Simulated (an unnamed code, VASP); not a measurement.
# C (Diamond): VASP beside the unnamed code

Aim: how closely do two programs agree when they are given the same cell, functional and k mesh? Of the first pair: The cell is a member of a volume series, scaled by 1.015 from a relaxed one, so a pressure remains. Valence electrons are named where the data sets of a main pair hold unlike numbers.

Program: the unnamed code. Level of theory: plane waves, with VASP 6.6.1 beside it; PBEsol, PBE and PBEsol with D3(BJ). Results are calculated unless marked as measured.

## (1) Set-up

The structure is cubic, space group Fd-3m (No. 227). The conventional cell has a = 3.574 Å, b = 3.574 Å, c = 3.574 Å, α = 90.00°, β = 90.00°, γ = 90.00°. C has 4 C at 1.55 Å nearest.

## (2) the unnamed code: single point, PBEsol, volume scaled by 1.015

The unnamed code runs on its default PAW (the set named soft_2) files.

A single point takes one fixed geometry, so differences don't come from the geometry; what else differs is listed under the comparison.

input.yaml reads:

```yaml
crystal:
  lattice:
    - [0.0, 1.78719361, 1.78719361]
    - [1.78719361, 0.0, 1.78719361]
    - [1.78719361, 1.78719361, 0.0]
  atoms:
    - { symbol: C, position: [0.75, 0.75, 0.75] }
    - { symbol: C, position: [0.5, 0.5, 0.5] }
hamiltonian:
  xc: pbesol
  pseudopotentials: { kind: paw }
kpoints:
  mp_grid: { grid: [10, 10, 10] }
scf:
  occupations: { method: gaussian, width: 0.03 }
  n_extra_bands: 4
output:
  forces: true
  stress: true
  eigenvalues: true
  write_density: true
  write_potential: true
  elf: true
  volumetric_format: npy
```

On the command line:

```bash
dft run input.yaml --threads 2 --pin off --max-ram 4608MiB --backend cpu --events-out ev --progress --plain --runs-dir out
```

Some long numbers in the logs are rounded to 6 decimals here.

Log:

```text
scf.n_extra_bands = 4 over 4 filled bands (N_el = 8.0): the run solves 8 bands
Engine: dft, aarch64-unknown-linux-gnu
Pseudopotentials: kind: paw
Pseudopotential: C, paw, valence charge 4, recommended cutoff 420 eV (normal), C.paw
Functional definition: PBEsol
  exchange = pbesol_x
  correlation = pbesol_c
Crystal: 2 atoms, lattice volume = 11.417 Å³
Basis set: ecut = 420 eV, 229 PW (Γ), exchange–correlation on 36×36×36 points (8 copies of the dense FFT grid, shifted against one another)
Bands: 8, of which v1, the nominal top of the filled ones, is band 4 counted from 1 (3 counted from 0)
Symmetry: 48 space group operations
Space group: Fd-3m (ITA 227), of the structure as read, at distance tolerance 2.3e-5 Å
k-points: 47 of 1000
Non-local potential: C, projectors of the file, l = 0: 2, l = 1: 2, l = 2: 1
PAW form: soft (Blöchl's): semilocal exchange-correlation on the pseudo side does not see the compensation charge
PAW frozen core: C, regenerated for the run's functional, and the local potential with it (the file was generated under x = pbe(κ = 0.804, μ = 0.219515), c = pbe(β = 0.066725))
PAW one-centre angular grid: C, 110 points (default); XC on 64 Gauss nodes
Initial density: superposition of atomic densities (neutral atoms: chi_scale 0, normalization atom), corrected by the library's trained network
Initial wavefunctions: pseudopotential atomic-orbital guess
Functional: x = pbesol(κ = 0.804, μ = 0.123457), c = pbesol(β = 0.046)
SCF iter   1: F=—  HF=-493.331803 eV  |F-HF|=—  |Δ(HF+E_count)|=         —  Δρ=5.09e-3  dr2=2.46e-3  ethr=1.77e-3  ⟨swp⟩=4.7  Hψ=2434  notcnv=0
preconditioner: auto → none  [insulator: Δε(μ)=4.002 eV  Ē_g=19.486 eV  σ=0.030 eV  W_gap=1.00  n_scr=0 (ndim 8)  ℏωp=31.1 eV  f_vac=0.000  D(μ)=0.00/eV (n_scr^D=0)  ε∞_Penn≈3.5]
SCF iter   2: F=—  HF=-493.331214 eV  |F-HF|=—  |Δ(HF+E_count)|=   5.89e-4  Δρ=2.06e-3  dr2=3.98e-4  ethr=3.07e-5  ⟨swp⟩=1.2  Hψ=771  notcnv=0
SCF iter   3: F=—  HF=-493.331147 eV  |F-HF|=—  |Δ(HF+E_count)|=   6.66e-5  Δρ=1.97e-4  dr2=2.09e-6  ethr=4.97e-6  ⟨swp⟩=2.0  Hψ=564  notcnv=0
SCF iter   4: F=—  HF=-493.331149 eV  |F-HF|=—  |Δ(HF+E_count)|=   2.25e-6  Δρ=2.89e-5  dr2=5.93e-8  ethr=2.62e-8  ⟨swp⟩=2.0  Hψ=564  notcnv=0
iter 5 did not close the SCF: its close was put off for the readings that it lacked (scf_convergence_deferred on its scf_iter line)
SCF iter   5: F=-493.331149 eV  HF=-493.331149 eV  |F-HF|=1.12e-10  |Δ(HF+E_count)|=   2.22e-8  Δρ=3.76e-6  dr2=5.43e-10  ethr=7.42e-10  ⟨swp⟩=2.0  Hψ=565  notcnv=0
SCF iter   6: F=-493.331149 eV  HF=-493.331149 eV  |F-HF|=1.71e-13  |Δ(HF+E_count)|=  7.85e-11  Δρ=4.15e-8  dr2=4.72e-14  ethr=6.79e-12  ⟨swp⟩=3.9  Hψ=1579  notcnv=0
SCF 1 converged in 6 iterations: F = -493.331149 eV  dr2 = 4.72e-14
  greatest PAW one-centre occupation: 0.640 electrons in one spin orbital (limit 2), on the C atom at site 1 (counted from 0), in its partial waves of l = 0
SCF converged after 6 iterations
Free energy (F): -493.331149 eV
Harris-Foulkes:  -493.331149 eV  (|F-HF|=1.71e-13)
Internal energy: -493.331149 eV  (E = F + TS)
E sigma→0 (E₀):  -493.331149 eV
Fermi energy:    15.188311 eV
--- Per-component energies (eV) ---
  E_band       = 33.671367
  E_kinetic    = 183.472088
  E_local      = -122.095998  (includes V_loc(G=0)·N_el)
  E_nonlocal   = 53.291330
  E_hartree    = 26.394294
  E_xc         = -96.601304
  E_vxc        = -120.281123  (∫ρ·V_xc dr)
  E_paw        = -190.616862  (= ΣΔE_a)
  E_vpaw       = -13.503538  (= ΣTr[D̂ρ^β])
  E_aug_tail   = 0.000019  (compensation charges beyond the density's cutoff)
  E_ewald      = -347.216918
  E_core_change = 0.042201  (= ΣΔE_core)
  E_smearing   = -0.000000  (= −TS)
  E_closure    = 0.000000  (closes the sum)
  Σ components = -493.331149   (vs F -493.331149, Δ=0.00e0)
--- Forces (eV/Å), atoms counted from 1 ---
  atom   1  C      0.00000000     0.00000000    -0.00000000
  atom   2  C      0.00000000     0.00000000    -0.00000000
  max |Σ_I F_I| component: 5.55e-17 eV/Å
--- Stress (GPa, compression-positive) ---
       -7.562338      -0.000000       0.000000
       -0.000000      -7.562338       0.000000
        0.000000      -0.000000      -7.562338
  P = ⅓ Tr σ = -7.5623 GPa (-75.623 kbar)
--- Band table (eV; the first three rows and the last of 47) ---
  k-point 0: bands = ["-8.2611", "13.1749", "13.1749", "13.1749", "18.6970", "18.6970", "18.6970", "26.3418"]
  k-point 1: bands = ["-7.9848", "11.4951", "12.7247", "12.7247", "19.2826", "19.2826", "19.6346", "26.5730"]
  k-point 2: bands = ["-7.1610", "8.2906", "11.8489", "11.8489", "20.4070", "20.4070", "20.8218", "27.2122"]
  k-point 46: bands = ["1.1467", "1.1467", "5.0176", "5.0176", "22.3829", "22.3829", "26.5323", "26.5323"]
```

Wall time 0.57 s (2 threads of Arm Neoverse V2, shared host); peak memory 0.23 GiB; 0.59 s of CPU time.

In the SCF lines HF is the Harris–Foulkes energy and dr2 the Hartree energy of the density residual, in eV; the loop may stop once dr2 is under the threshold and the program's other checks hold. Hψ counts applications of the Hamiltonian.

The run ends at a pressure of -7.56 GPa.

## (3) VASP: single point, PBEsol, volume scaled by 1.015

The same cell, functional, mesh and smearing now go to VASP, with its own data sets.

Lines of VASP's logs that name or quote its potential files are left out.

The input asks for a relaxation, which ended at its first step since no free force or stress exceeded the threshold; so it serves as a single point.

INCAR reads:

```
SYSTEM = C
PREC = Accurate
ENCUT = 520
EDIFF = 1E-06
NELM = 100
ISMEAR = 0
SIGMA = 0.03
LREAL = .FALSE.
ALGO = Normal
GGA = PS
NBANDS = 10
LORBIT = 11
LWAVE = .FALSE.
LCHARG = .FALSE.
KPAR = 4
IBRION = 2
NSW = 30
ISIF = 4
EDIFFG = -0.01
```

POSCAR reads:

```
C
1.0
    0.0000000000      1.7871936079      1.7871936079
    1.7871936079      0.0000000000      1.7871936079
    1.7871936079      1.7871936079      0.0000000000
C
2
Direct
    0.7500000000      0.7500000000      0.7500000000
    0.5000000000      0.5000000000      0.5000000000
```

KPOINTS reads:

```
Automatic mesh
0
Gamma
10 10 10
0 0 0
```

PAW data sets: C (PBE family, release 64).

On the command line:

```bash
mpirun -np 4 vasp_std
```

Log:

```text
[banner, memory and clock lines left out]
running    4 mpi-ranks, on    1 nodes
 distrk:  each k-point on    1 cores,    4 groups
 distr:  one band on    1 cores,    1 groups

 POSCAR found type information on POSCAR C
 POSCAR found :  1 types and       2 ions
|                                                                             |
|               ----> ADVICE to this user running VASP <----                  |
|                                                                             |
|     You enforced a specific xc type in the INCAR file but a different       |
|     [... a line on the potential file left out ...]
|     I HOPE YOU KNOW WHAT YOU ARE DOING!                                     |
|                                                                             |

 LDA part: xc-table for (Slater+PW92), standard interpolation
 POSCAR, INCAR and KPOINTS ok, starting setup
 FFT: planning ... GRIDC
 FFT: planning ... GRID_SOFT
 FFT: planning ... GRID
 WAVECAR not read
 entering main loop
       N       E                     dE             d eps       ncg     rms          rms(c)
DAV:   1    -0.106674493966E+01   -0.10667E+01   -0.48975E+03   972   0.773E+02
DAV:   2    -0.195911236270E+02   -0.18524E+02   -0.18063E+02  1300   0.128E+02
DAV:   3    -0.198962721012E+02   -0.30515E+00   -0.30469E+00  1094   0.135E+01
DAV:   4    -0.198967825353E+02   -0.51043E-03   -0.51041E-03  1014   0.685E-01
DAV:   5    -0.198967831527E+02   -0.61738E-06   -0.61738E-06  1048   0.225E-02    0.555E+00
DAV:   6    -0.194143743666E+02    0.48241E+00   -0.26470E-01   976   0.378E+00    0.327E+00
DAV:   7    -0.192460003004E+02    0.16837E+00   -0.31513E-01  1008   0.416E+00    0.680E-01
DAV:   8    -0.192464833953E+02   -0.48309E-03   -0.65945E-03   986   0.688E-01    0.286E-02
DAV:   9    -0.192464995380E+02   -0.16143E-04   -0.16934E-05  1144   0.384E-02    0.205E-02
DAV:  10    -0.192465073762E+02   -0.78382E-05   -0.35246E-06   984   0.179E-02    0.426E-03
DAV:  11    -0.192465072262E+02    0.14998E-06   -0.68483E-08   546   0.250E-03
   1 F= -.19246507E+02 E0= -.19246507E+02  d E =-.192465E+02
 curvature:   0.00 expect dE= 0.000E+00 dE for cont linesearch  0.000E+00
 trial: gam= 0.00000 g(F)=  0.950E-47 g(S)=  0.698E-33 ort = 0.000E+00 (trialstep = 0.100E+01)
 search vector abs. value=  0.100E-09
 reached required accuracy - stopping structural energy minimisation
```

From OUTCAR (step 3):

```text
ion  position               nearest neighbor table
   1  0.750  0.750  0.750-   2 1.55   2 1.55   2 1.55   2 1.55
   2  0.500  0.500  0.500-   1 1.55   1 1.55   1 1.55   1 1.55

  LATTYP: Found a face centered cubic cell.
 ALAT       =     3.5743872158

 Subroutine GETGRP returns: Found 48 space group operations
 (whereof 24 operations were pure point group operations)

The static configuration has the point symmetry T_d .
 The point group associated with its full space group is O_h .

 Found     47 irreducible k-points:

   k-points           NKPTS =     47   k-points in BZ     NKDIM =     47   number of bands    NBANDS=     10

   dimension x,y,z NGX =    20 NGY =   20 NGZ =   20
   dimension x,y,z NGXF=    40 NGYF=   40 NGZF=   40

   ENCUT  =  520.0 eV  38.22 Ry    6.18 a.u.   4.70  4.70  4.70*2*pi/ulx,y,z

   NELECT =       8.0000    total number of electrons

 k-points in reciprocal lattice and weights: Automatic mesh
   0.00000000  0.00000000  0.00000000       0.001
   0.10000000  0.00000000  0.00000000       0.008
   0.20000000  0.00000000  0.00000000       0.008
   0.30000000  0.00000000  0.00000000       0.008
   0.40000000  0.00000000  0.00000000       0.008
   0.50000000  0.00000000  0.00000000       0.004
   0.10000000  0.10000000  0.00000000       0.006
   0.20000000  0.10000000  0.00000000       0.024
   0.30000000  0.10000000  0.00000000       0.024
[...]
-0.30000000  0.40000000  0.20000000       0.024
  -0.30000000  0.50000000  0.20000000       0.012

 average (electrostatic) potential at core
       1 -45.5732       2 -45.5732

 E-fermi :   9.8224

 k-point     1 :       0.0000    0.0000    0.0000
  band No.  band energies     occupation
      1     -11.8190      2.00000
      2       9.6168      2.00000
      3       9.6168      2.00000
      4       9.6168      2.00000
      5      15.1384      0.00000
      6      15.1384      0.00000
      7      15.1384      0.00000
      8      22.8395      0.00000
      9      28.4913      0.00000
    ...

 k-point     2 :       0.1000    0.0000    0.0000
  band No.  band energies     occupation
      1     -11.5426      2.00000
      2       7.9384      2.00000
      3       9.1695      2.00000
      4       9.1695      2.00000
      5      15.7246      0.00000
      6      15.7246      0.00000
      7      16.0778      0.00000
      8      23.0690      0.00000
      9      28.9444      0.00000
    ...

 k-point     3 :       0.2000    0.0000    0.0000
  band No.  band energies     occupation
      1     -10.7183      2.00000
      2       4.7337      2.00000
      3       8.2940      2.00000
      4       8.2940      2.00000
      5      16.8505      0.00000
      6      16.8505      0.00000
      7      17.2719      0.00000
      8      23.7000      0.00000
      9      29.7280      0.00000
    ...

  Total       -0.4652793     -0.4652793     -0.4652793     -0.0000000      0.0000000     -0.0000000
  in kB      -65.2949440    -65.2949440    -65.2949440     -0.0000000      0.0000000     -0.0000000
  external PRESSURE =     -65.2949440 kB  Pullay stress =       0.0000000 kB

  energy-cutoff  :      520.00
  volume of cell :       11.42
      direct lattice vectors                 reciprocal lattice vectors
     0.000000000  1.787193608  1.787193608    -0.279768234  0.279768234  0.279768234
     1.787193608  0.000000000  1.787193608     0.279768234 -0.279768234  0.279768234
     1.787193608  1.787193608  0.000000000     0.279768234  0.279768234 -0.279768234

 POSITION                                       TOTAL-FORCE (eV/Angst)
 -----------------------------------------------------------------------------------
      2.68079      2.68079      2.68079         0.000000      0.000000      0.000000
      1.78719      1.78719      1.78719        -0.000000     -0.000000     -0.000000
 -----------------------------------------------------------------------------------
    total drift:                                0.000000     -0.000000      0.000000

  FREE ENERGIE OF THE ION-ELECTRON SYSTEM (eV)
  ---------------------------------------------------
  free  energy   TOTEN  =       -19.2465072262 eV

  energy  without entropy=      -19.2465072262  energy(sigma->0) =      -19.24650723

 reached required accuracy - stopping structural energy minimisation

 total charge
# of ion       s       p       d       tot
------------------------------------------
    1        0.823   1.736   0.000   2.558
    2        0.823   1.736   0.000   2.558
--------------------------------------------------
tot          1.646   3.471   0.000   5.117

[... 3 further parts left out ...]
```

CONTCAR:

```
C
   1.00000000000000
     0.0000000000000000    1.7871936078999999    1.7871936078999999
     1.7871936078999999    0.0000000000000000    1.7871936078999999
     1.7871936078999999    1.7871936078999999    0.0000000000000000
  C
     2
Direct
     0.7500000000000000    0.7500000000000000    0.7500000000000000
     0.5000000000000000    0.5000000000000000    0.5000000000000000
```

The gap is read on the k-mesh alone, so it is an upper bound where the band edges lie off the mesh. The PAW data sets were made with PBE, which is usual practice but a small mismatch for other functionals. The run keeps the 48 symmetry operations of its start, so it cannot find a distortion of lower symmetry.

## (4) Comparison

Known differences besides the potentials themselves: the cutoff is 420 eV in the unnamed code and 520 eV in VASP; the unnamed code makes its cores anew for this functional, VASP keeps those of its PBE data sets; VASP leaves aspherical gradient terms in its spheres out (LASPH is not set), the unnamed code keeps them. Total energies have different zeros and are not compared.

Compared:

```csv
quantity,unnamed code,VASP,difference
pressure (GPa),-7.56,-6.53,-1.03
pressure without the unnamed code's Pulay correction (GPa),-8.59,-6.53,-2.06
gap on the k mesh (eV),4.027,4.022,+0.005
```

A gap on the mesh is an upper bound, since the band edges may lie between its points. The unnamed code's pressure holds a Pulay correction of 1.02 GPa; VASP's holds none.

## (5) What the set-up changes

Further runs change the set-up of one program: the unnamed code's method, potentials or start, or VASP's data sets, cutoff or form of LDA. The table gives the unnamed code less VASP for each quantity, since a change that brings one quantity closer may part another.

```csv
run,pressure (GPa),gap on the k mesh (eV),pressure without the unnamed code's Pulay correction (GPa)
as above,-1.0,0.0054,-2.1
cores kept as stored,-0.84,0.0055,-1.9
The unnamed code's all-electron LAPW method,-1.00,0.0053,
The unnamed code's larger PAW set (cutoff 800 eV),-0.93,0.0048,-1.1
norm-conserving potentials (cutoff 1116 eV),0.71,0.042,0.50
```

Wall times of the further runs, in the table's order: the unnamed code 0.54 s, the unnamed code 2.1 s, the unnamed code 1.1 s and the unnamed code 0.64 s, on 2 threads of Arm Neoverse V2, shared host.

## (6) the unnamed code: single point, PBE, volume scaled by 0.985

A single point takes one fixed geometry, so differences don't come from the geometry; what else differs is listed under the comparison. The cell compared in this pair holds 11.24 Å³, against 11.42 Å³ for the pair before.

The cell is a member of a volume series, scaled by 0.985 from a relaxed one, so a pressure remains.

input.yaml, the sections that differ from step 2:

```yaml
crystal:
  lattice:
    - [0.0, 1.77771789, 1.77771789]
    - [1.77771789, 0.0, 1.77771789]
    - [1.77771789, 1.77771789, 0.0]
  atoms:
    - { symbol: C, position: [0.75, 0.75, 0.75] }
    - { symbol: C, position: [0.5, 0.5, 0.5] }
hamiltonian:
  xc: pbe
  pseudopotentials: { kind: paw }
# kpoints, scf, output: as in step 2
```

On the command line:

```bash
dft run input.yaml --threads 2 --pin off --max-ram 4608MiB --backend cpu --events-out ev --progress --plain --runs-dir out
```

Log:

```text
[...]
Crystal: 2 atoms, lattice volume = 11.236 Å³
Basis set: ecut = 420 eV, 229 PW (Γ), exchange–correlation on 36×36×36 points (8 copies of the dense FFT grid, shifted against one another)
Bands: 8, of which v1, the nominal top of the filled ones, is band 4 counted from 1 (3 counted from 0)
Symmetry: 48 space group operations
[...]
k-points: 47 of 1000
[...]
Free energy (F): -501.612780 eV
[...]
Internal energy: -501.612780 eV  (E = F + TS)
E sigma→0 (E₀):  -501.612780 eV
Fermi energy:    15.587852 eV
[...]
--- Stress (GPa, compression-positive) ---
        6.034133       0.000000       0.000000
        0.000000       6.034133       0.000000
        0.000000       0.000000       6.034133
  P = ⅓ Tr σ = 6.0341 GPa (60.341 kbar)
--- Band table (eV; the first three rows and the last of 47) ---
[...]
[key lines of the parts left out:]
SCF converged after 6 iterations
```

Run time: 0.54 s. Hardware: 2 threads; peak memory 0.24 GiB.

The run ends at a pressure of 6.03 GPa.

## (7) VASP: single point, PBE, volume scaled by 0.985

The same cell, functional, mesh and smearing now go to VASP, with its own data sets.

The input asks for a relaxation, which ended at its first step since no free force or stress exceeded the threshold; so it serves as a single point.

Edit INCAR of step 3 so:

```diff
@@ -9,3 +9,3 @@
 ALGO = Normal
-GGA = PS
+GGA = PE
 NBANDS = 10
```

POSCAR reads:

```
C
1.0
    0.0000000000      1.7777178927      1.7777178927
    1.7777178927      0.0000000000      1.7777178927
    1.7777178927      1.7777178927      0.0000000000
C
2
Direct
    0.7500000000      0.7500000000      0.7500000000
    0.5000000000      0.5000000000      0.5000000000
```

KPOINTS is that of step 3.

On the command line:

```bash
mpirun -np 4 vasp_std
```

Log:

```text
[banner, memory and clock lines left out]
running    4 mpi-ranks, on    1 nodes
[...]
LDA part: xc-table for (Slater+PW92), standard interpolation
 POSCAR, INCAR and KPOINTS ok, starting setup
[...]
entering main loop
       N       E                     dE             d eps       ncg     rms          rms(c)
DAV:   1     0.645419455136E+00    0.64542E+00   -0.48108E+03  1014   0.767E+02
DAV:   2    -0.184974552829E+02   -0.19143E+02   -0.18230E+02  1214   0.127E+02
DAV:   3    -0.188388447797E+02   -0.34139E+00   -0.34082E+00  1092   0.138E+01
DAV:   4    -0.188394520162E+02   -0.60724E-03   -0.60722E-03  1030   0.708E-01
[...]
DAV:   9    -0.181819097611E+02   -0.33660E-04   -0.67440E-05  1140   0.699E-02    0.241E-02
DAV:  10    -0.181819295944E+02   -0.19833E-04   -0.15517E-05   976   0.380E-02    0.511E-03
DAV:  11    -0.181819296425E+02   -0.48051E-07   -0.19734E-07   844   0.444E-03
   1 F= -.18181930E+02 E0= -.18181930E+02  d E =-.181819E+02
[...]
reached required accuracy - stopping structural energy minimisation
```

From OUTCAR (step 7):

```text
  Total        0.4737816      0.4737816      0.4737816      0.0000000      0.0000000     -0.0000000
  in kB       67.5569842     67.5569842     67.5569842      0.0000000      0.0000000     -0.0000000
  external PRESSURE =      67.5569842 kB  Pullay stress =       0.0000000 kB

 POSITION                                       TOTAL-FORCE (eV/Angst)
 -----------------------------------------------------------------------------------
      2.66658      2.66658      2.66658        -0.000000     -0.000000     -0.000000
      1.77772      1.77772      1.77772         0.000000      0.000000      0.000000
 -----------------------------------------------------------------------------------
    total drift:                                0.000000     -0.000000      0.000000

  FREE ENERGIE OF THE ION-ELECTRON SYSTEM (eV)
  ---------------------------------------------------
  free  energy   TOTEN  =       -18.1819296425 eV

  energy  without entropy=      -18.1819296425  energy(sigma->0) =      -18.18192964

[... 2 parts as in an earlier step ...]

[... 2 further parts left out ...]
[key lines of the parts left out:]
E-fermi :  10.0909
```

## (8) Differences

Compared:

```csv
quantity,unnamed code,VASP,difference
pressure (GPa),6.03,6.76,-0.72
pressure without the unnamed code's Pulay correction (GPa),4.99,6.76,-1.76
gap on the k mesh (eV),4.199,4.189,+0.009
```

A gap on the mesh is an upper bound, since the band edges may lie between its points. The unnamed code's pressure holds a Pulay correction of 1.04 GPa; VASP's holds none.

(Part 1 of 2 ends here.)

[Lines on the potential files, build, host, timing and source positions are cut from VASP's logs without a mark.]

[Logs are printed without paths, hosts, clocks, repeated set-up lines and the standing remarks that a program may print on its own settings, such as how far it seeks lower states.]

[Hosts, paths, dates, database ids (printed as entryN), source tags and the programs' standing remarks are cut or masked in the printed files.]

[VASP runs that did not converge can be left out without a line of their own.]
